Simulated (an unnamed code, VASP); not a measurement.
# Cross-check of MoS2 between VASP and the unnamed code, part 3 of 3

Aim: how closely do two programs agree when they are given the same cell, functional and k mesh? The cell is taken from a series of runs on this material, whose earlier steps may have relaxed, scaled, displaced or heated it; both programs get it as it stands.

VASP 6.6.1 and the unnamed code.

So far: The starting structure; VASP: zone-centre phonons, PBEsol, pair 1; the unnamed code: zone-centre phonons, PBEsol, pair 1; Differences; the unnamed code: zone-centre phonons, PBEsol, pair 2; VASP: zone-centre phonons, PBEsol, pair 2.

### Step 8. VASP: zone-centre phonons, PBEsol, pair 3

Level of this step: PBEsol, no spin polarisation; plane waves and PAW (Mo_sv, S) (VASP).

Second derivatives magnify differences that forces hide, and they need a tight electronic threshold.

Input file INCAR:

```
SYSTEM = MoS2
PREC = Accurate
ENCUT = 500
EDIFF = 1E-08
NELM = 120
ISMEAR = 0
SIGMA = 0.01
LREAL = .FALSE.
ALGO = Normal
GGA = PS
NBANDS = 19
LASPH = .TRUE.
LORBIT = 11
LWAVE = .FALSE.
LCHARG = .FALSE.
ISIF = 2
LDIPOL = .TRUE.
IDIPOL = 3
DIPOL = 0.5 0.5 0.333
LVHAR = .TRUE.
IBRION = 8
GGA_COMPAT = .FALSE.
EFERMI = MIDGAP
NELMDL = -8
KPAR = 2
```

Input file POSCAR:

```
MoS2
1.0
    3.2976300672      0.0000000000      0.0000000000
   -1.6488150336      2.7198394387      0.0000000000
    0.0000000000      0.0000000000     30.0000000000
Mo S
1 2
Direct
    0.3313277273      0.6626554546      0.3333333333
    0.6676694697      0.3353389394      0.3843885602
    0.6676694697      0.3353389394      0.2822781065
```

Input file KPOINTS:

```
Automatic mesh
0
Gamma
12 12 1
0 0 0
```

PAW data sets: Mo_sv and S (PBE family, release 64).

The run is started by

```sh
> mpirun -np 2 vasp_std
```

Numbers of over 12 decimals in the logs are rounded to 6 here.

Output:

```text
[... set-up lines as in an earlier step ...]
 entering main loop
       N       E                     dE             d eps       ncg     rms          rms(c)
DAV:   1     0.146854113023E+03    0.14685E+03   -0.12629E+04  2322   0.993E+02
DAV:   2    -0.112036283523E+02   -0.15806E+03   -0.15404E+03  2288   0.212E+02
DAV:   3    -0.247302618579E+02   -0.13527E+02   -0.13470E+02  2249   0.570E+01
DAV:   4    -0.248963447032E+02   -0.16608E+00   -0.16551E+00  2129   0.716E+00
[...]
DAV:  28    -0.233427589870E+02   -0.67049E-07    0.53255E-10  1245   0.511E-05    0.413E-05
DAV:  29    -0.233427590075E+02   -0.20486E-07    0.68673E-10  1138   0.365E-05    0.159E-05
DAV:  30    -0.233427590122E+02   -0.47075E-08    0.73863E-10  1042   0.197E-05
   1 F= -.23342759E+02 E0= -.23342759E+02  d E =0.000000E+00
 Linear response reoptimize wavefunctions to high precision
DAV:   1    -0.233427590138E+02   -0.15543E-08    0.75372E-10  1200   0.115E-05
DAV:   2    -0.233427590138E+02    0.32742E-10    0.76925E-10  1129   0.403E-06
 Linear response DOF=           6
 Linear response progress:
[...]
RMM:  11    -0.917912675833E-01    0.38054E-06   -0.30153E-08  2937   0.121E-04    0.125E-05
RMM:  12    -0.917913880386E-01   -0.12046E-06    0.26888E-08  3098   0.877E-05    0.509E-06
RMM:  13    -0.917913798356E-01    0.82031E-08   -0.26529E-08  3003   0.796E-05    0.222E-06
 first order change of Fermi-energy   0.25418E-01
 force on displaced ion       2 direction 2 :  -0.000  -9.762  -0.746
 Linear response progress:
  Degree of freedom:   6/  6
       N       E                     dE             d eps       ncg     rms          rms(c)
RMM:   1    -0.204641484442E+00   -0.20464E+00   -0.27773E-01  4251   0.226E+00
RMM:   2    -0.150442164070E+00    0.54199E-01   -0.24624E-02  2761   0.784E-01    0.393E-01
RMM:   3    -0.146116715926E+00    0.43254E-02   -0.18245E-02  2824   0.450E-01    0.298E-01
RMM:   4    -0.144922363346E+00    0.11944E-02   -0.12876E-03  2512   0.164E-01    0.154E-01
[...]
RMM:  24    -0.145596343213E+00   -0.55961E-07   -0.16910E-08  2743   0.676E-05    0.406E-07
RMM:  25    -0.145596378090E+00   -0.34877E-07   -0.33058E-08  2808   0.670E-05    0.264E-07
RMM:  26    -0.145596387140E+00   -0.90497E-08   -0.11015E-09  2427   0.662E-05    0.236E-07
 first order change of Fermi-energy   0.30813E+00
 force on displaced ion       2 direction 3 :   0.000  -0.753 -10.044
 Linear response finished
```

From OUTCAR (step 8):

```text
  Total       -3.2650474     -0.9577791     -0.0192390      0.0000000      0.0000000      0.0000000
  in kB      -19.4416721     -5.7030800     -0.1145584      0.0000000      0.0000000      0.0000000
  external PRESSURE =      -8.4197702 kB  Pullay stress =       0.0000000 kB

 POSITION                                       TOTAL-FORCE (eV/Angst)
 -----------------------------------------------------------------------------------
      0.00000      1.80232     10.00000         0.000000      0.001156      0.000000
      1.64882      0.91207     11.53166        -0.000000     -0.000578      0.001318
      1.64882      0.91207      8.46834        -0.000000     -0.000578     -0.001318
 -----------------------------------------------------------------------------------
    total drift:                               -0.000000      0.000238      0.000034

[... 1 part as in an earlier step ...]

[... 1 further part left out ...]
```

### Step 9. The unnamed code: zone-centre phonons, PBEsol, pair 3

The same cell, functional and mesh now go to the unnamed code, which takes its cutoff from its data sets.

The cell is taken from a series of runs on this material, whose earlier steps may have relaxed, scaled, displaced or heated it; both programs get it as it stands.

Input file input.yaml:

```yaml
crystal:
  lattice:
    - [3.2976300672, 0.0, 0.0]
    - [-1.6488150336, 2.7198394387, 0.0]
    - [0.0, 0.0, 30.0]
  atoms:
    - { symbol: Mo, position: [0.3313277273, 0.6626554546, 0.3333333333] }
    - { symbol: S, position: [0.6676694697, 0.3353389394, 0.3843885602] }
    - { symbol: S, position: [0.6676694697, 0.3353389394, 0.2822781065] }
  periodic: [true, true, false]
kpoints:
  mp_grid: { grid: [12, 12, 1] }
hamiltonian:
  xc: pbesol
  pseudopotentials: { kind: paw, paw: { folder: soft_1 }, xc_functional: pbe }
scf:
  occupations: { method: fixed }
output:
  eigenvalues: true
phonons:
  method: dfpt
```

The run is started by

```sh
> dft run input.yaml --threads 4 --pin off --max-ram 16384MiB --backend cpu --events-out ev --progress --plain --runs-dir out
```

Output:

```text
[...]
Crystal: 3 atoms, lattice volume = 269.071 Å³
Basis set: ecut = 420 eV, 5297 PW (Γ), exchange–correlation on 48×48×432 points (8 copies of the dense FFT grid, shifted against one another)
Bands: 17, of which v1, the nominal top of the filled ones, is band 13 counted from 1 (12 counted from 0)
Symmetry: 4 space group operations
k-points: 43 of 144 (irreducible under 2 space group operations, time reversal used)
[...]
k-point 2: bands = [... 9 lower, -8.6295, -8.4085, -6.9621, -6.1462, -3.6107, -3.5125, -3.4898, -2.7908]
  k-point 42: bands = [... 9 lower, -9.0947, -9.0714, -7.5925, -6.4713, -4.1011, -3.4203, -2.8023, -1.4849]
[...]
ASR residual: 3.809e-4 → 0.000e0 eV/Å²; symmetrization residual: 3.877e-6 eV/Å²
  ASR residual per site (eV/Å²): 3.81e-4 6.12e-5 6.12e-5
  Γ frequencies (cm⁻¹): 0.00 0.00 0.00 275.30 280.53 367.11 376.64 406.05 460.12
[...]
[key lines of the parts left out:]
SCF converged after 10 iterations
Free energy (F): -6670.091544 eV
Fermi energy:    -5.850664 eV
```

It took 26 s on 4 threads of Intel Xeon Platinum 8488C (Sapphire Rapids), shared host; peak memory 1.1 GiB.

### Step 10. Comparison

Compared:

```
                              quantity  unnamed   VASP  difference
frequency 1 of the sorted lists (cm⁻¹)     0.0  -217.5      +217.5
```

That frequency is where the two lists differ most. Here are all the zone-centre modes by rising frequency (cm⁻¹; imaginary ones negative). Three are rigid translations and should lie at zero:

```
program                                                         modes
 unnamed      0.0, 0.0, 0.0, 275.3, 280.5, 367.1, 376.6, 406.1, 460.1
   VASP  -217.5, -0.1, -0.1, 275.1, 280.7, 367.0, 376.4, 405.8, 482.4
```

Not compared: the zone-centre modes one by one (VASP has an acoustic mode far from zero). Where the cell holds vacuum, a pressure given here is an average over it and none of the material.

### Step 11. Results

| Property | Result |
| --- | --- |
| difference in frequency 1 of the sorted lists (zone-centre phonons, PBEsol, pair 1) | 218 cm⁻¹ |
| difference in frequency 1 of the sorted lists (zone-centre phonons, PBEsol, pair 2) | 218 cm⁻¹ |
| difference in frequency 1 of the sorted lists (zone-centre phonons, PBEsol, pair 3) | 217 cm⁻¹ |

What this shows: The difference in frequency 1 of the sorted lists is 218 cm⁻¹ (zone-centre phonons, PBEsol, pair 1). What causes the difference of the zone-centre phonons, PBEsol, pair 1 pair stays open here. What causes the difference of the zone-centre phonons, PBEsol, pair 2 pair stays open here. What causes the difference of the zone-centre phonons, PBEsol, pair 3 pair stays open here. How closely two codes agree says nothing of how well the functional describes the real material.

### Correction: the dipole correction in a response run

Steps 2 and 6, named below, aren't in this part.

The input of VASP's phonon run in step 6 combines linear response (IBRION = 8) with the dipole correction (LDIPOL). VASP doesn't warn of that, but in this version the combination can spoil the modes that move atoms along the normal. The modes show it: a free slab can be moved in any direction at no cost, so three of them must be zero, yet only two lie within 10 cm⁻¹ of zero.

The rerun leaves the dipole correction out. Changes to INCAR:

```diff
-LDIPOL = .TRUE.
-IDIPOL = 3
-DIPOL = 0.5 0.5 0.333
-LVHAR = .TRUE.
-KPAR = 2
+KPAR = 8
```

KPAR shares the k points among the ranks. The runs of the test:

| run | LDIPOL |
| --- | --- |
| first run | on |
| rerun | off |
| finite displacements | on |

The modes in cm⁻¹, with imaginary ones negative and each column sorted, so that a row need not be the same vibration throughout:

| no. | first run | rerun | finite displacements |
| --- | --- | --- | --- |
| 1 | -218.3 | -0.1 | -0.1 |
| 2 | -0.1 | -0.1 | 0.0 |
| 3 | -0.1 | 0.0 | 0.0 |
| 4 | 276.6 | 276.3 | 276.2 |
| 5 | 282.7 | 282.7 | 282.7 |
| 6 | 369.8 | 369.8 | 369.7 |
| 7 | 381.0 | 381.0 | 381.0 |
| 8 | 404.9 | 404.7 | 404.7 |
| 9 | 485.0 | 462.6 | 462.7 |

Finite displacements (IBRION = 6) are an independent check, and do work with the dipole correction. Row by row, the rerun and that check differ by at most 0.2 cm⁻¹. The first run was on 2 MPI ranks of Intel Xeon 6975P-C (Granite Rapids), shared host. The new runs used another build of VASP 6.6.1, on 8 MPI ranks of AMD EPYC (Zen 4) in a virtual machine, shared host.

Other runs of this study shared this setting, and were rerun too (modes are numbered from the lowest):

| run | quantity | first | rerun |
| --- | --- | --- | --- |
| PBEsol phonon run, first cell vector 3.266 Å (step 2) | mode 1 (cm⁻¹) | -218.2 | -0.1 |
|  | mode 9 (cm⁻¹) | 485.1 | 462.7 |
| PBEsol phonon run, first cell vector 3.298 Å (step 8) | mode 1 (cm⁻¹) | -217.5 | -0.1 |
|  | mode 9 (cm⁻¹) | 482.4 | 460.1 |

Row by row, the first run and the rerun differ most at no. 1 (-218.3 against -0.1 cm⁻¹) and no. 9 (485.0 against 462.6 cm⁻¹). These values supersede the first ones. Other numbers and conclusions above still rest on the first settings, and may be off too.

[Lines on the potential files, build, host, timing and source positions are cut from VASP's logs without a mark.]

[Logs are printed without paths, hosts, clocks, repeated set-up lines and the standing remarks that a program may print on its own settings, such as how far it seeks lower states.]

[Hosts, paths, dates, database ids (printed as entryN), source tags and the programs' standing remarks are cut or masked in the printed files.]

[VASP runs that did not converge can be left out without a line of their own.]
